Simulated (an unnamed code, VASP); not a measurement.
# AlAs: VASP beside the unnamed code, part 2 of 3

Aim: how closely do two programs agree when they are given the same cell, functional and k mesh? The cell is taken from a series of runs on this material, whose earlier steps may have relaxed, scaled, displaced or heated it; both programs get it as it stands.

VASP 6.6.1 and the unnamed code.

So far: Set-up; the unnamed code: zone-centre phonons, PBEsol.

## (3) VASP: zone-centre phonons, PBEsol

Level of this step: PBEsol; plane waves and PAW (Al, As) (VASP).

The same cell, functional and mesh now go to VASP, with its own data sets.

Lines of VASP's logs that name or quote its potential files are left out.

Contents of INCAR:

```
SYSTEM = AlAs
PREC = Accurate
ENCUT = 500
EDIFF = 1E-08
NELM = 120
ISMEAR = 0
SIGMA = 0.01
LREAL = .FALSE.
ALGO = Normal
GGA = PS
NBANDS = 10
LORBIT = 11
LWAVE = .FALSE.
LCHARG = .FALSE.
ISIF = 2
IBRION = 8
LEPSILON = .TRUE.
LASPH = .TRUE.
GGA_COMPAT = .FALSE.
EFERMI = MIDGAP
KPAR = 2
```

Contents of POSCAR:

```
AlAs
1.0
    0.0000000000      2.8370563691      2.8370563691
    2.8370563691      0.0000000000      2.8370563691
    2.8370563691      2.8370563691      0.0000000000
Al As
1 1
Direct
    0.0000000000      0.0000000000      0.0000000000
    0.2500000000      0.2500000000      0.2500000000
```

Contents of KPOINTS:

```
Automatic mesh
0
Gamma
8 8 8
0 0 0
```

PAW data sets: Al and As (PBE family, release 64).

Launch:

```console
mpirun -np 2 vasp_std
```

The log of the run:

```text
[banner, memory and clock lines left out]
running    2 mpi-ranks, on    1 nodes
 distrk:  each k-point on    1 cores,    2 groups
 distr:  one band on    1 cores,    1 groups

 POSCAR found type information on POSCAR AlAs
 POSCAR found :  2 types and       2 ions
|                                                                             |
|               ----> ADVICE to this user running VASP <----                  |
|                                                                             |
|     You enforced a specific xc type in the INCAR file but a different       |
|     [... a line on the potential file left out ...]
|     I HOPE YOU KNOW WHAT YOU ARE DOING!                                     |
|                                                                             |

 LDA part: xc-table for (Slater+PW92), standard interpolation
 POSCAR, INCAR and KPOINTS ok, starting setup
 FFT: planning ... GRIDC
 FFT: planning ... GRID_SOFT
 FFT: planning ... GRID
 WAVECAR not read
 entering main loop
       N       E                     dE             d eps       ncg     rms          rms(c)
DAV:   1     0.135800832640E+02    0.13580E+02   -0.29994E+03   580   0.580E+02
DAV:   2    -0.942504532907E+01   -0.23005E+02   -0.22062E+02   788   0.905E+01
DAV:   3    -0.103235989144E+02   -0.89855E+00   -0.89743E+00   702   0.186E+01
DAV:   4    -0.103308294378E+02   -0.72305E-02   -0.72301E-02   682   0.197E+00
DAV:   5    -0.103309559869E+02   -0.12655E-03   -0.12655E-03   714   0.249E-01    0.325E+00
DAV:   6    -0.101128313976E+02    0.21812E+00   -0.36492E-01   626   0.232E+00    0.185E+00
DAV:   7    -0.100663486866E+02    0.46483E-01   -0.17634E-01   690   0.173E+00    0.651E-01
DAV:   8    -0.100645875489E+02    0.17611E-02   -0.11098E-02   622   0.526E-01    0.919E-02
DAV:   9    -0.100646120882E+02   -0.24539E-04   -0.48787E-04   656   0.129E-01    0.467E-02
DAV:  10    -0.100646602700E+02   -0.48182E-04   -0.60972E-05   662   0.461E-02    0.594E-03
DAV:  11    -0.100646619246E+02   -0.16546E-05   -0.50790E-06   714   0.115E-02    0.523E-03
DAV:  12    -0.100646618412E+02    0.83406E-07   -0.17190E-06   638   0.584E-03    0.316E-03
DAV:  13    -0.100646618487E+02   -0.75336E-08   -0.16757E-07   630   0.197E-03    0.118E-03
DAV:  14    -0.100646618582E+02   -0.94288E-08   -0.37192E-08   638   0.876E-04
   1 F= -.10064662E+02 E0= -.10064662E+02  d E =0.000000E+00
 Linear response reoptimize wavefunctions to high precision
DAV:   1    -0.100646618547E+02    0.34721E-08   -0.57814E-10   460   0.171E-04
DAV:   2    -0.100646618547E+02   -0.60822E-11   -0.30855E-11   332   0.449E-05
 Linear response G [H, r] |phi>, progress :
  Direction:   1
       N       E                     dE             d eps       ncg     rms
RMM:   1    -0.465137283444E+02   -0.46514E+02    0.19525E+01  1466   0.448E+01
RMM:   2    -0.366208042565E+02    0.98929E+01   -0.36374E+00   949   0.116E+01
RMM:   3    -0.366302684927E+02   -0.94642E-02   -0.45441E-02   967   0.159E+00
RMM:   4    -0.366323327467E+02   -0.20643E-02    0.11643E-04  1020   0.265E-01
RMM:   5    -0.366324975503E+02   -0.16480E-03    0.11314E-05  1014   0.531E-02
RMM:   6    -0.366325045109E+02   -0.69607E-05    0.76569E-06  1052   0.127E-02
RMM:   7    -0.366325044504E+02    0.60490E-07    0.16073E-05  1044   0.401E-03
RMM:   8    -0.366325040516E+02    0.39884E-06    0.47161E-05  1092   0.210E-03
RMM:   9    -0.366325045079E+02   -0.45629E-06    0.46173E-05   979   0.165E-03
RMM:  10    -0.366325045806E+02   -0.72724E-07    0.89899E-05   785   0.153E-03
RMM:  11    -0.366325047579E+02   -0.17727E-06    0.18833E-05   631   0.151E-03
RMM:  12    -0.366325048837E+02   -0.12583E-06    0.32230E-05   566   0.150E-03
 Linear response G [H, r] |phi>, progress :
  Direction:   2
       N       E                     dE             d eps       ncg     rms
RMM:   1    -0.472917901032E+02   -0.47292E+02   -0.20802E+01  1453   0.434E+01
RMM:   2    -0.379189703202E+02    0.93728E+01   -0.29625E+00   951   0.107E+01
RMM:   3    -0.379350523368E+02   -0.16082E-01   -0.33899E-02   968   0.146E+00
RMM:   4    -0.379370289293E+02   -0.19766E-02    0.26262E-04  1025   0.246E-01
RMM:   5    -0.379371895235E+02   -0.16059E-03   -0.53913E-06  1017   0.497E-02
RMM:   6    -0.379371962977E+02   -0.67743E-05   -0.15696E-05  1046   0.117E-02
RMM:   7    -0.379371962366E+02    0.61115E-07   -0.11931E-05  1050   0.377E-03
RMM:   8    -0.379371962227E+02    0.13958E-07   -0.60247E-06  1096   0.202E-03
RMM:   9    -0.379371964069E+02   -0.18423E-06    0.75966E-06   966   0.161E-03
RMM:  10    -0.379371963809E+02    0.26038E-07   -0.76932E-05   767   0.151E-03
RMM:  11    -0.379371963097E+02    0.71143E-07   -0.33834E-05   626   0.148E-03
RMM:  12    -0.379371962669E+02    0.42843E-07   -0.43800E-05   566   0.148E-03
 Linear response G [H, r] |phi>, progress :
  Direction:   3
[...]
RMM:   3    -0.230220135041E+02   -0.47444E-02   -0.61482E-02   948   0.137E+00
RMM:   4    -0.230222410008E+02   -0.22750E-03   -0.12667E-03  1013   0.232E-01
RMM:   5    -0.230222592222E+02   -0.18221E-04   -0.60198E-05  1013   0.465E-02
RMM:   6    -0.230222599525E+02   -0.73035E-06   -0.75480E-06  1047   0.119E-02
RMM:   7    -0.230222600228E+02   -0.70310E-07   -0.68649E-06  1049   0.393E-03
RMM:   8    -0.230222600227E+02    0.13365E-09   -0.92764E-06  1030   0.213E-03
[...]
Linear response to external field, progress :
  Direction:   1
       N       E                     dE             d eps       ncg     rms          rms(c)
RMM:   1    -0.119743850008E+01   -0.11974E+01   -0.52453E+00  4294   0.322E+00
RMM:   2    -0.122996558038E+01   -0.32527E-01   -0.13867E-02  3111   0.584E-01    0.149E+00
RMM:   3    -0.118229193170E+01    0.47674E-01   -0.35253E-02  3094   0.838E-01    0.834E-01
RMM:   4    -0.122589990235E+01   -0.43608E-01   -0.36713E-02  3095   0.905E-01    0.158E-01
RMM:   5    -0.124349204639E+01   -0.17592E-01   -0.10613E-03  3146   0.203E-01    0.217E-02
RMM:   6    -0.124401852602E+01   -0.52648E-03   -0.27387E-05  3240   0.302E-02    0.130E-02
RMM:   7    -0.124467802688E+01   -0.65950E-03   -0.71767E-06  3172   0.172E-02    0.113E-03
RMM:   8    -0.124468999941E+01   -0.11973E-04   -0.23139E-07  3362   0.208E-03    0.405E-04
RMM:   9    -0.124468586034E+01    0.41391E-05   -0.66431E-08  3293   0.873E-04    0.903E-05
RMM:  10    -0.124468945601E+01   -0.35957E-05   -0.47498E-08  3157   0.195E-04    0.405E-05
RMM:  11    -0.124468827116E+01    0.11849E-05   -0.30138E-08  2326   0.102E-04    0.228E-06
 change of polarisation eV/A/(eV/A) component  1 :     2.291     0.761     0.380
 dielectric tensor                  component  1 :    10.076     3.015     1.507
 Linear response to external field, progress :
  Direction:   2
       N       E                     dE             d eps       ncg     rms          rms(c)
RMM:   1    -0.119767183660E+01   -0.11977E+01   -0.52476E+00  4291   0.322E+00
RMM:   2    -0.122996981448E+01   -0.32298E-01   -0.13826E-02  3108   0.584E-01    0.149E+00
RMM:   3    -0.118229499613E+01    0.47675E-01   -0.35210E-02  3091   0.838E-01    0.834E-01
RMM:   4    -0.122590719210E+01   -0.43612E-01   -0.36708E-02  3093   0.905E-01    0.158E-01
RMM:   5    -0.124348868080E+01   -0.17581E-01   -0.10620E-03  3145   0.203E-01    0.217E-02
RMM:   6    -0.124401931654E+01   -0.53064E-03   -0.27576E-05  3236   0.302E-02    0.130E-02
RMM:   7    -0.124467761711E+01   -0.65830E-03   -0.71871E-06  3169   0.172E-02    0.112E-03
RMM:   8    -0.124468974744E+01   -0.12130E-04   -0.22019E-07  3358   0.208E-03    0.405E-04
RMM:   9    -0.124468560400E+01    0.41434E-05    0.16446E-08  3271   0.872E-04    0.907E-05
RMM:  10    -0.124468919890E+01   -0.35949E-05    0.20114E-07  3183   0.195E-04    0.404E-05
RMM:  11    -0.124468803959E+01    0.11593E-05    0.12138E-07  2297   0.102E-04    0.294E-06
 change of polarisation eV/A/(eV/A) component  2 :     0.733     2.291     0.365
 dielectric tensor                  component  2 :     2.905    10.076     1.447
 Linear response to external field, progress :
  Direction:   3
       N       E                     dE             d eps       ncg     rms          rms(c)
RMM:   1    -0.119899431315E+01   -0.11990E+01   -0.52609E+00  4289   0.322E+00
RMM:   2    -0.122996695347E+01   -0.30973E-01   -0.13814E-02  3110   0.583E-01    0.149E+00
RMM:   3    -0.118229398370E+01    0.47673E-01   -0.35213E-02  3092   0.838E-01    0.834E-01
RMM:   4    -0.122590475341E+01   -0.43611E-01   -0.36699E-02  3095   0.905E-01    0.158E-01
RMM:   5    -0.124348969900E+01   -0.17585E-01   -0.10616E-03  3145   0.203E-01    0.217E-02
RMM:   6    -0.124401898566E+01   -0.52929E-03   -0.27516E-05  3235   0.302E-02    0.130E-02
RMM:   7    -0.124467768225E+01   -0.65870E-03   -0.72022E-06  3171   0.172E-02    0.112E-03
RMM:   8    -0.124468974782E+01   -0.12066E-04   -0.23280E-07  3358   0.208E-03    0.405E-04
RMM:   9    -0.124468562121E+01    0.41266E-05   -0.65663E-08  3276   0.872E-04    0.907E-05
RMM:  10    -0.124468921392E+01   -0.35927E-05   -0.10131E-07  3169   0.195E-04    0.404E-05
RMM:  11    -0.124468805423E+01    0.11597E-05   -0.10071E-07  2323   0.102E-04    0.304E-06
 change of polarisation eV/A/(eV/A) component  3 :     0.585     0.557     2.291
 dielectric tensor                  component  3 :     2.317     2.206    10.076
 Linear response DOF=           2
 Linear response progress:
  Degree of freedom:   1/  2
       N       E                     dE             d eps       ncg     rms          rms(c)
RMM:   1    -0.699039146754E-02   -0.69904E-02    0.14462E-03  4502   0.536E-01
RMM:   2    -0.593234034066E-02    0.10581E-02   -0.35077E-04  2949   0.134E-01    0.476E-02
RMM:   3    -0.588067302022E-02    0.51667E-04   -0.16290E-05  3138   0.273E-02    0.295E-02
RMM:   4    -0.583178500555E-02    0.48888E-04    0.14468E-05  3036   0.226E-02    0.209E-03
RMM:   5    -0.582569370239E-02    0.60913E-05    0.20727E-06  3215   0.304E-03    0.804E-04
RMM:   6    -0.582186964759E-02    0.38241E-05    0.68842E-07  3210   0.120E-03    0.261E-04
RMM:   7    -0.582146236019E-02    0.40729E-06    0.29961E-07  3222   0.341E-04    0.607E-05
RMM:   8    -0.582147661403E-02   -0.14254E-07   -0.41058E-09  3307   0.878E-05    0.242E-05
RMM:   9    -0.582148180748E-02   -0.51935E-08   -0.40503E-08  3344   0.485E-05    0.402E-06
 first order change of Fermi-energy  -0.91718E+00
 force on displaced ion       1 direction 1 :  -9.194   0.000   0.000
 Born effective charge ion    1 direction 1 :   2.120   0.000   0.000
 Linear response progress:
  Degree of freedom:   2/  2
       N       E                     dE             d eps       ncg     rms          rms(c)
RMM:   1    -0.447951099122E-01   -0.44795E-01    0.87305E-02  4252   0.116E+00
RMM:   2    -0.449762399798E-01   -0.18113E-03   -0.65718E-04  3016   0.191E-01    0.857E-02
RMM:   3    -0.451672499405E-01   -0.19101E-03   -0.24144E-05  3131   0.418E-02    0.490E-02
RMM:   4    -0.455765503291E-01   -0.40930E-03   -0.24486E-05  3079   0.381E-02    0.608E-03
RMM:   5    -0.455719010968E-01    0.46492E-05    0.38388E-06  3218   0.738E-03    0.209E-03
RMM:   6    -0.455669210159E-01    0.49801E-05    0.70492E-08  3301   0.107E-03    0.126E-03
RMM:   7    -0.455635718498E-01    0.33492E-05    0.32361E-08  3264   0.582E-04    0.153E-04
RMM:   8    -0.455633885001E-01    0.18335E-06   -0.15361E-08  3367   0.183E-04    0.333E-05
RMM:   9    -0.455634686879E-01   -0.80188E-07   -0.72901E-08  3377   0.105E-04    0.590E-06
RMM:  10    -0.455634804016E-01   -0.11714E-07   -0.62197E-08  3581   0.781E-05    0.347E-06
RMM:  11    -0.455634838573E-01   -0.34556E-08   -0.25168E-08  3215   0.747E-05    0.108E-06
 first order change of Fermi-energy   0.91750E+00
 force on displaced ion       2 direction 1 :  -9.194  -0.000  -0.000
 Born effective charge ion    2 direction 1 :  -2.214   0.000   0.000
 Born effective charges drift removed
 Linear response finished
```

## Going back: too coarse a k mesh for the dielectric tensor

The dielectric tensor of VASP's phonon run in step 3 comes from a 8×8×8 mesh. It converges far more slowly with the k mesh than the energy does, because the transitions with the least energy weigh most and often lie in a small part of the zone. VASP doesn't warn of that, so only denser meshes can show it.

The rerun has a denser mesh (without the modes, to save time). Changes to INCAR:

```diff
-IBRION = 8
-KPAR = 2
+KPAR = 8
```

KPOINTS:

```
Automatic mesh
0
Gamma
16 16 16
0 0 0
```

KPAR shares the k points among the ranks. Before and after:

| run | k mesh | ε∞ xx |
| --- | --- | --- |
| first run | 8×8×8 | 10.076 |
| the same again | 8×8×8 | 10.076 |
| test | 12×12×12 | 9.571 |
| rerun | 16×16×16 | 9.520 |

The last step of the series changes these results by at most 0.051 in ε∞, which is about how well the rerun is converged in this setting. The first run was on 2 MPI ranks of Intel Xeon Platinum 8488C (Sapphire Rapids), shared host. The new runs used another build of VASP 6.6.1, on 8 MPI ranks of AMD EPYC (Zen 3) in a virtual machine, shared host.

ε∞ xx goes from 10.076 to 9.520 (-5.5 %). The new values replace the first ones. The other numbers above are still those of the first settings.

(Part 2 of 3 ends here.)

[Lines on the potential files, build, host, timing and source positions are cut from VASP's logs without a mark.]

[Logs are printed without paths, hosts, clocks, repeated set-up lines and the standing remarks that a program may print on its own settings, such as how far it seeks lower states.]

[Hosts, paths, dates, database ids (printed as entryN), source tags and the programs' standing remarks are cut or masked in the printed files.]

[VASP runs that did not converge can be left out without a line of their own.]
